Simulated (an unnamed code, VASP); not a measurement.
# TiPd (Ti-Pd-Pd-Ti stack, (111) layers) in two plane-wave programs, part 3 of 3

One calculation is typed for both programs; each brings its own data sets. How far apart do they land? The cell is taken from a series of runs on this material, whose earlier steps may have relaxed, scaled, displaced or heated it; both programs get it as it stands.

VASP 6.6.1 and the unnamed code.

So far: The starting structure; VASP: zone-centre phonons, PBEsol.

### 3. The unnamed code: zone-centre phonons, PBEsol

Level of this step: the unnamed code beside VASP: Kohn-Sham DFT, plane waves, PBEsol (unnamed code).

The unnamed code runs on its PAW soft_1 files.

The same cell, functional, mesh and smearing now go to the unnamed code, which takes its cutoff from its data sets.

Input file input.yaml:

```yaml
crystal:
  lattice:
    - [2.7925944902, -2.9308e-06, 0.0]
    - [-1.396294707, 2.4184592364, 0.0]
    - [0.0, 0.0, 37.2753573569]
  atoms:
    - { symbol: Ti, position: [0.0, 0.0, 0.1503744011] }
    - { symbol: Pd, position: [0.3333333333, 0.6666666667, 0.2065628467] }
    - { symbol: Pd, position: [0.6666666667, 0.3333333333, 0.269292551] }
    - { symbol: Ti, position: [0.0, 0.0, 0.3254809966] }
  periodic: [true, true, false]
kpoints:
  mp_grid: { grid: [6, 6, 1] }
hamiltonian:
  xc: pbesol
  pseudopotentials: { kind: paw, paw: { folder: soft_1 }, xc_functional: pbe }
scf:
  occupations: { method: methfessel_paxton, width: 0.2 }
output:
  eigenvalues: true
phonons:
  method: dfpt
  qmesh: [2, 2, 1]
  temperatures: { t_max: 1000, t_step: 50 }
  qpath:
    path:
      - [0.0, 0.0, 0.0]
      - [0.5, 0.0, 0.0]
      - [0.33333333, 0.33333333, 0.0]
      - [0.0, 0.0, 0.0]
    npoints: 10
```

Started as:

```
$ dft run input.yaml --threads 4 --pin off --max-ram 12288MiB --backend cpu --events-out ev --progress --plain --runs-dir out
```

Numbers of over 12 decimals in the logs are rounded to 6 here.

Output:

```text
Warning: crystal.symmetry: narrowed to the stabiliser of the run's FFT grids — unitary ops 12 → 6. A phonons.method: dfpt run fills in the rows of the dynamical matrix that it does not solve by its symmetry operations, which is exact only for operations that map its FFT grids onto themselves: filled in by any other, the frequencies could depend on the order in which like atoms are typed, or, by more than the grids' own error, on where the crystal sits among the grids' points. Excluded: 6 operations. The run can therefore solve more perturbations, solve them on more k-points, or both, and cost more. [rest of the remark cut]
Engine: dft, aarch64-unknown-linux-gnu
Pseudopotentials: kind: paw
Pseudopotential: Ti, paw, valence charge 12, recommended cutoff 420 eV (normal), soft_1/Ti.paw
Pseudopotential: Pd, paw, valence charge 18, recommended cutoff 420 eV (normal), soft_1/Pd.paw
Functional definition: PBEsol
  exchange = pbesol_x
  correlation = pbesol_c
Crystal: 4 atoms, lattice volume = 251.749 Å³
Basis set: ecut = 420 eV, 4997 PW (Γ), exchange–correlation on 40×40×500 points (8 copies of the dense FFT grid, shifted against one another)
Bands: 36, of which v1, the nominal top of the filled ones, is band 30 counted from 1 (29 counted from 0)
Symmetry: 12 space group operations
k-points: 7 of 36 (irreducible under 6 space group operations, time reversal used)
Non-local potential: Ti, projectors of the file, l = 0: 3, l = 1: 2, l = 2: 3, l = 3: 1
Non-local potential: Pd, projectors of the file, l = 0: 2, l = 1: 2, l = 2: 2, l = 3: 1
PAW form: soft (Blöchl's): semilocal exchange-correlation on the pseudo side does not see the compensation charge
PAW frozen core: Ti, regenerated for the run's functional, and the local potential with it (the file was generated under x = pbe(κ = 0.804, μ = 0.219515), c = pbe(β = 0.066725))
PAW frozen core: Pd, regenerated for the run's functional, and the local potential with it (the file was generated under x = pbe(κ = 0.804, μ = 0.219515), c = pbe(β = 0.066725))
PAW one-centre angular grid: Ti, 590 points (default); XC on 64 Gauss nodes
PAW one-centre angular grid: Pd, 590 points (default); XC on 64 Gauss nodes
Initial density: superposition of atomic densities (neutral atoms: chi_scale 0, normalization atom)
Initial wavefunctions: pseudopotential atomic-orbital guess
Functional: x = pbesol(κ = 0.804, μ = 0.123457), c = pbesol(β = 0.046)
SCF iter   1: F=—  HF=-18780.421750 eV  |F-HF|=—  |Δ(HF+E_count)|=         —  Δρ=2.40e-1  dr2=6.72e2  ethr=3.10e-3  ⟨swp⟩=16.9  Hψ=3936  notcnv=0
automatic band count: the SCF goes on with 42 bands, as 36 were too few: they end inside the smearing window of the response
preconditioner: auto → LDOS  [insulator: Δε(μ)=0.195 eV  Ē_g=5.000 eV  σ=0.200 eV  W_gap=0.57  n_scr=24 (ndim 8)  ℏωp=12.4 eV  f_vac=0.697  D(μ)=4.69/eV (n_scr^D=20)  ε∞_Penn≈7.1  β→1.0]
SCF iter   2: F=—  HF=-18776.856763 eV  |F-HF|=—  |Δ(HF+E_count)|=    3.56e0  S|Δr|=    0.00e0  Δρ=1.65e-1  dr2=7.59e1  ethr=3.10e-3  ⟨swp⟩=5.0  Hψ=1040  notcnv=0  defer=25
SCF iter   3: F=—  HF=-18762.620754 eV  |F-HF|=—  |Δ(HF+E_count)|=    1.42e1  S|Δr|=    0.00e0  Δρ=5.80e-2  dr2=3.42e1  ethr=3.10e-3  ⟨swp⟩=4.3  Hψ=890  notcnv=0  defer=23
SCF iter   4: F=—  HF=-18760.857146 eV  |F-HF|=—  |Δ(HF+E_count)|=    1.76e0  S|Δr|=    0.00e0  Δρ=2.72e-2  dr2=8.27e0  ethr=3.10e-3  ⟨swp⟩=3.9  Hψ=677  notcnv=0  defer=17
SCF iter   5: F=—  HF=-18760.539313 eV  |F-HF|=—  |Δ(HF+E_count)|=   3.18e-1  S|Δr|=    0.00e0  Δρ=1.24e-2  dr2=2.48e0  ethr=3.10e-3  ⟨swp⟩=2.0  Hψ=454  notcnv=0  defer=17
SCF iter   6: F=—  HF=-18760.428401 eV  |F-HF|=—  |Δ(HF+E_count)|=   1.11e-1  S|Δr|=    0.00e0  Δρ=4.68e-3  dr2=2.74e-1  ethr=3.10e-3  ⟨swp⟩=2.4  Hψ=417  notcnv=0  defer=17
SCF iter   7: F=—  HF=-18760.407954 eV  |F-HF|=—  |Δ(HF+E_count)|=   2.04e-2  S|Δr|=    0.00e0  Δρ=2.64e-3  dr2=6.27e-2  ethr=4.57e-4  ⟨swp⟩=2.1  Hψ=518  notcnv=0  defer=17
SCF iter   8: F=—  HF=-18760.404926 eV  |F-HF|=—  |Δ(HF+E_count)|=   3.03e-3  S|Δr|=    0.00e0  Δρ=8.22e-4  dr2=7.56e-3  ethr=1.05e-4  ⟨swp⟩=1.9  Hψ=423  notcnv=0  defer=17
SCF iter   9: F=—  HF=-18760.404751 eV  |F-HF|=—  |Δ(HF+E_count)|=   1.75e-4  S|Δr|=    0.00e0  Δρ=3.12e-4  dr2=1.24e-3  ethr=1.26e-5  ⟨swp⟩=2.1  Hψ=380  notcnv=0  defer=17
SCF iter  10: F=—  HF=-18760.404771 eV  |F-HF|=—  |Δ(HF+E_count)|=   2.05e-5  S|Δr|=    0.00e0  Δρ=8.34e-5  dr2=3.04e-5  ethr=2.06e-6  ⟨swp⟩=2.7  Hψ=381  notcnv=0  defer=17
SCF iter  11: F=—  HF=-18760.404789 eV  |F-HF|=—  |Δ(HF+E_count)|=   1.81e-5  S|Δr|=    0.00e0  Δρ=4.14e-5  dr2=4.56e-6  ethr=5.06e-8  ⟨swp⟩=3.6  Hψ=628  notcnv=0  defer=17
SCF iter  12: F=—  HF=-18760.404764 eV  |F-HF|=—  |Δ(HF+E_count)|=   2.57e-5  S|Δr|=    0.00e0  Δρ=2.79e-5  dr2=1.92e-6  ethr=7.61e-9  ⟨swp⟩=3.1  Hψ=558  notcnv=0  defer=17
SCF iter  13: F=—  HF=-18760.404764 eV  |F-HF|=—  |Δ(HF+E_count)|=   5.30e-8  S|Δr|=    0.00e0  Δρ=7.64e-6  dr2=1.42e-7  ethr=3.20e-9  ⟨swp⟩=3.6  Hψ=592  notcnv=0  defer=17
SCF iter  14: F=—  HF=-18760.404764 eV  |F-HF|=—  |Δ(HF+E_count)|=   7.97e-8  S|Δr|=    0.00e0  Δρ=3.15e-6  dr2=3.56e-8  ethr=2.37e-10  ⟨swp⟩=3.7  Hψ=660  notcnv=0  defer=17
SCF iter  15: F=—  HF=-18760.404764 eV  |F-HF|=—  |Δ(HF+E_count)|=   6.65e-8  S|Δr|=    0.00e0  Δρ=9.22e-7  dr2=5.13e-9  ethr=5.94e-11  ⟨swp⟩=3.3  Hψ=491  notcnv=0  defer=17
SCF iter  16: F=—  HF=-18760.404764 eV  |F-HF|=—  |Δ(HF+E_count)|=   3.13e-8  S|Δr|=    0.00e0  Δρ=3.01e-7  dr2=8.67e-10  ethr=8.54e-12  ⟨swp⟩=2.9  Hψ=494  notcnv=0  defer=17
SCF iter  17: F=—  HF=-18760.404764 eV  |F-HF|=—  |Δ(HF+E_count)|=   6.93e-9  S|Δr|=    0.00e0  Δρ=1.47e-7  dr2=6.55e-11  ethr=1.44e-12  ⟨swp⟩=3.6  Hψ=511  notcnv=0  defer=17
SCF iter  18: F=—  HF=-18760.404764 eV  |F-HF|=—  |Δ(HF+E_count)|=  9.82e-10  S|Δr|=    0.00e0  Δρ=6.25e-8  dr2=1.08e-11  ethr=1.00e-12  ⟨swp⟩=1.7  Hψ=357  notcnv=0  defer=17
SCF iter  19: F=-18760.404764 eV  HF=-18760.404764 eV  |F-HF|=4.66e-10  |Δ(HF+E_count)|=  1.09e-10  S|Δr|=    0.00e0  Δρ=1.79e-8  dr2=3.34e-12  ethr=1.00e-12  ⟨swp⟩=24.4  Hψ=2257  notcnv=0
SCF 1 converged in 19 iterations: F = -18760.404764 eV  dr2 = 3.34e-12
  greatest PAW one-centre occupation: 0.999 electrons in one spin orbital (limit 2), on the Pd atom at site 2 (counted from 0), in its partial waves of l = 0
phonons: the bands overlap, so this run is a metal and interpolates without the dipole-dipole term. If the crystal is really an insulator or semiconductor, its LO-TO splitting is missing
NSCF: frozen V_eff on 7 k-points
NSCF: frozen V_eff on 20 k-points
DFPT response loops at q = (0, 0, 0) (fractional): preconditioner auto → none (partly filled bands, converged f_vac=0.709); β = 0.50; Broyden in place of MSR1
NSCF: frozen V_eff on 40 k-points
DFPT response loops at q = (0, -0.5, 0) (fractional): mixed as the last ones told, above
SCF converged after 19 iterations
Stability not checked: this state was not tested for a lower state beside it, because cold or Methfessel-Paxton smearing, or corrected tetrahedra, fill the levels in a way that the test cannot read (fill_not_monotonic; see scf.lower_state_search)
Free energy (F): -18760.404764 eV
Harris-Foulkes:  -18760.404764 eV  (|F-HF|=4.66e-10)
Internal energy: -18760.350229 eV  (E = F + TS)
E sigma→0 (E₀):  -18760.391130 eV
Entropy (-TS):   -0.054535 eV (-13.634 meV/atom)
Fermi energy:    -4.340757 eV
--- Per-component energies (eV) ---
  E_band       = -1901.699044
  E_kinetic    = 1463.289819
  E_local      = -327704.150257  (includes V_loc(G=0)·N_el)
  E_nonlocal   = 868.571839
  E_hartree    = 162656.168232
  E_xc         = -506.188385
  E_vxc        = -639.882384  (∫ρ·V_xc dr)
  E_paw        = -9525.456227  (= ΣΔE_a)
  E_vpaw       = -1201.864751  (= ΣTr[D̂ρ^β])
  E_aug_tail   = 0.000291  (compensation charges beyond the density's cutoff)
  E_ewald      = 153986.530640
  E_core_change = 0.883819  (= ΣΔE_core)
  E_smearing   = -0.054535  (= −TS)
  E_closure    = -0.000000  (closes the sum)
  Σ components = -18760.404764   (vs F -18760.404764, Δ=0.00e0)
--- Band table (eV; the first three rows and the last of 7) ---
  k-point 0: bands = [... 26 lower, -6.4346, -5.9707, -5.9707, -5.2364, -4.5418, -4.5323, -3.5952, -3.2598, ... 8 higher]
  k-point 1: bands = [... 26 lower, -6.5301, -5.9375, -5.9222, -5.2197, -4.2764, -4.2012, -3.8771, -3.6187, ... 8 higher]
  k-point 2: bands = [... 26 lower, -5.6660, -5.5254, -5.5109, -5.0324, -4.4460, -4.1549, -3.2410, -2.7888, ... 8 higher]
  k-point 6: bands = [... 26 lower, -4.2864, -4.2864, -4.2304, -4.2304, -3.6552, -3.6552, -3.2884, -3.2884, ... 8 higher]
  ° read free of the cell's end (the report's vacuum.weakly_bound_levels)
--- Phonons (Γ-DFPT): 8 representative perturbations + reference (Σ response iterations 61) ---
  ASR residual: 9.380e-5 → 0.000e0 eV/Å²; symmetrization residual: 1.012e-4 eV/Å²
  The last average, over the group as it would stand without the narrowing to the FFT grids, took up to 7.995e-5 eV/Å² of the zone centre's force constants
  ASR residual per site (eV/Å²): 7.74e-5 9.38e-5 6.76e-5 8.65e-5
  Γ frequencies (cm⁻¹): 0.00 0.00 0.00 49.23 49.23 88.17 88.17 93.07 93.07 121.33 232.44 243.74
--- Phonons (arbitrary-q DFPT): 2 irreducible q on the 2×2×1 mesh ---
  q = [0.0000, 0.0000, 0.0000] (star 1, of the zone-centre solve; hermiticity 1.35e-5, symmetrization 5.14e-6, taken by the last average 8.11e-6): -0.00 0.00 0.00 49.23 49.23 88.17 88.17 93.07 93.07 121.33 232.44 243.74
  q = [0.0000, -0.5000, 0.0000] (star 3, 12 solved perturbations in 212 linear systems a pass and spin channel, the states on 20 of 36 k-point pairs; hermiticity 3.98e-5, symmetrization 4.37e-6, taken by the last average 5.24e-6): -182.16 -157.99 61.42 80.26 91.93 114.47 135.85 136.48 165.98 167.78 204.92 206.84
  sum rule: each row above includes the acoustic sum rule's correction from the zone centre's row sums; it moved no ω² by more than (0.70 cm⁻¹)²
  mesh force constants: q→R imaginary residual 1.77e-17; ASR residual 9.380e-5 → 0.000e0 eV/Å²; symmetrization residual 1.776e-15 eV/Å²
  interpolated dispersion: 31 rows × 12 modes
  density of states and harmonic sums: on the 26×26×1 q-mesh, interpolated from the force constants of a 2×2×1 supercell (no non-analytic term)
  largest difference from the sums on the solved wave vectors: F 6.83e-2 eV, S 8.50e-5 and C_V 2.32e-5 eV/K
  zero-point energy: 0.078658 eV/cell   skipped modes (ω ≤ 0): 145, of them read as no rigid motion or as one in doubt: 142 (2.050e0 modes/cell left out, lowest -182.16 cm⁻¹)   left out of the sums: 1.71e-1 of the cell's modes: C_V's classical limit lies that fraction below 3 k_B per atom; for a crystal, a wire or a layer, F and S can be off by more, and a phonons.interpolated_qmesh denser along its periods is the remedy for the sampling
```

The job ended after 2.9 min (4 threads of Arm Neoverse V1, shared host; peak memory 1.1 GiB).

The column dr2 measures how far the density is from self-consistency, as an energy; F and HF (Harris–Foulkes) agree once it is small.

### 4. Comparison

Known differences besides the potentials themselves: the unnamed code cuts the interaction across the vacuum, VASP repeats the sheet with a dipole correction (LDIPOL); VASP's run holds the zone centre alone; the data sets hold 60 valence electrons in the unnamed code (on its PAW soft_1 files) and 44 in VASP; the cutoff is 420 eV in the unnamed code and 500 eV in VASP; the unnamed code makes its cores anew for this functional, VASP keeps those of its PBE data sets. Total energies have different zeros and are not compared.

The two programs side by side:

| quantity | unnamed code | VASP | difference |
| --- | --- | --- | --- |
| frequency 12 of the sorted lists (cm⁻¹) | 243.7 | 525.6 | -281.9 |

That frequency is where the two lists differ most. Here are all the zone-centre modes by rising frequency (cm⁻¹; imaginary ones negative). Three are rigid translations and should lie at zero:

| program | modes |
| --- | --- |
| unnamed code | 0.0, 0.0, 0.0, 49.2, 49.2, 88.2, 88.2, 93.1, 93.1, 121.3, 232.4, 243.7 |
| VASP | -274.5, -0.5, -0.5, 50.2, 50.2, 89.2, 89.2, 94.1, 94.1, 123.2, 244.3, 525.6 |

Not compared: the zone-centre modes one by one (VASP has an acoustic mode far from zero). Where the cell holds vacuum, a pressure given here is an average over it and none of the material.

### 5. Outcome

- difference in frequency 12 of the sorted lists (zone-centre phonons, PBEsol): -282 cm⁻¹

In words: The difference in frequency 12 of the sorted lists is -282 cm⁻¹ (zone-centre phonons, PBEsol). The data sets hold unlike numbers of valence electrons (60 in the unnamed code and 44 in VASP), so part of the differences may come from the potentials. What causes the difference of the zone-centre phonons, PBEsol pair stays open here. Such differences can come from data sets, numerical settings and the points named under the comparisons, not from the functional's error against experiment.

### Rerun: the dipole correction in a response run

The run discussed here is from an earlier part, so its input isn't shown above.

The input of VASP's phonon run of TiPd at PBEsol combines linear response (IBRION = 8) with the dipole correction (LDIPOL). VASP doesn't warn of that, but in this version the combination can spoil the modes that move atoms along the normal. The modes show it: a free slab can be moved in any direction at no cost, so three of them must be zero, yet only two lie within 10 cm⁻¹ of zero.

The rerun leaves the dipole correction out. Changes to INCAR:

```diff
-LDIPOL = .TRUE.
-IDIPOL = 3
-DIPOL = 0.5 0.5 0.238
-LVHAR = .TRUE.
```

The runs of the test:

| run | LDIPOL |
| --- | --- |
| first run | on |
| rerun | off |
| finite displacements | on |

The modes in cm⁻¹, with imaginary ones negative and each column sorted, so that a row need not be the same vibration throughout:

| no. | first run | rerun | finite displacements | unnamed code, unchanged |
| --- | --- | --- | --- | --- |
| 1 | -274.5 | -0.4 | -0.4 | 0.0 |
| 2 | -0.5 | -0.4 | -0.4 | 0.0 |
| 3 | -0.5 | 0.0 | 0.0 | 0.0 |
| 4 | 50.2 | 49.9 | 50.0 | 49.2 |
| 5 | 50.2 | 49.9 | 50.0 | 49.2 |
| 6 | 89.2 | 89.0 | 89.1 | 88.2 |
| 7 | 89.2 | 89.0 | 89.1 | 88.2 |
| 8 | 94.1 | 93.9 | 94.0 | 93.1 |
| 9 | 94.1 | 93.9 | 94.0 | 93.1 |
| 10 | 123.2 | 121.0 | 121.0 | 121.3 |
| 11 | 244.3 | 233.0 | 232.9 | 232.4 |
| 12 | 525.6 | 244.0 | 243.9 | 243.7 |

Finite displacements (IBRION = 6) are an independent check, and do work with the dipole correction. Row by row, the rerun and that check differ by at most 0.2 cm⁻¹. The first run was on 2 MPI ranks of Intel Xeon Platinum 8488C (Sapphire Rapids), shared host. The new runs used another build of VASP 6.6.1, on 4 MPI ranks of AMD EPYC (Zen 5) in a virtual machine, shared host.

Row by row, the first run and the rerun differ most at no. 1 (-274.5 against -0.4 cm⁻¹), no. 11 (244.3 against 233.0 cm⁻¹) and no. 12 (525.6 against 244.0 cm⁻¹). Row by row, the rerun and the unnamed code differ by at most 0.9 cm⁻¹. The new values replace the first ones. The other numbers above are still those of the first settings.

[Lines on the potential files, build, host, timing and source positions are cut from VASP's logs without a mark.]

[Logs are printed without paths, hosts, clocks, repeated set-up lines and the standing remarks that a program may print on its own settings, such as how far it seeks lower states.]

[Hosts, paths, dates, database ids (printed as entryN), source tags and the programs' standing remarks are cut or masked in the printed files.]

[VASP runs that did not converge can be left out without a line of their own.]
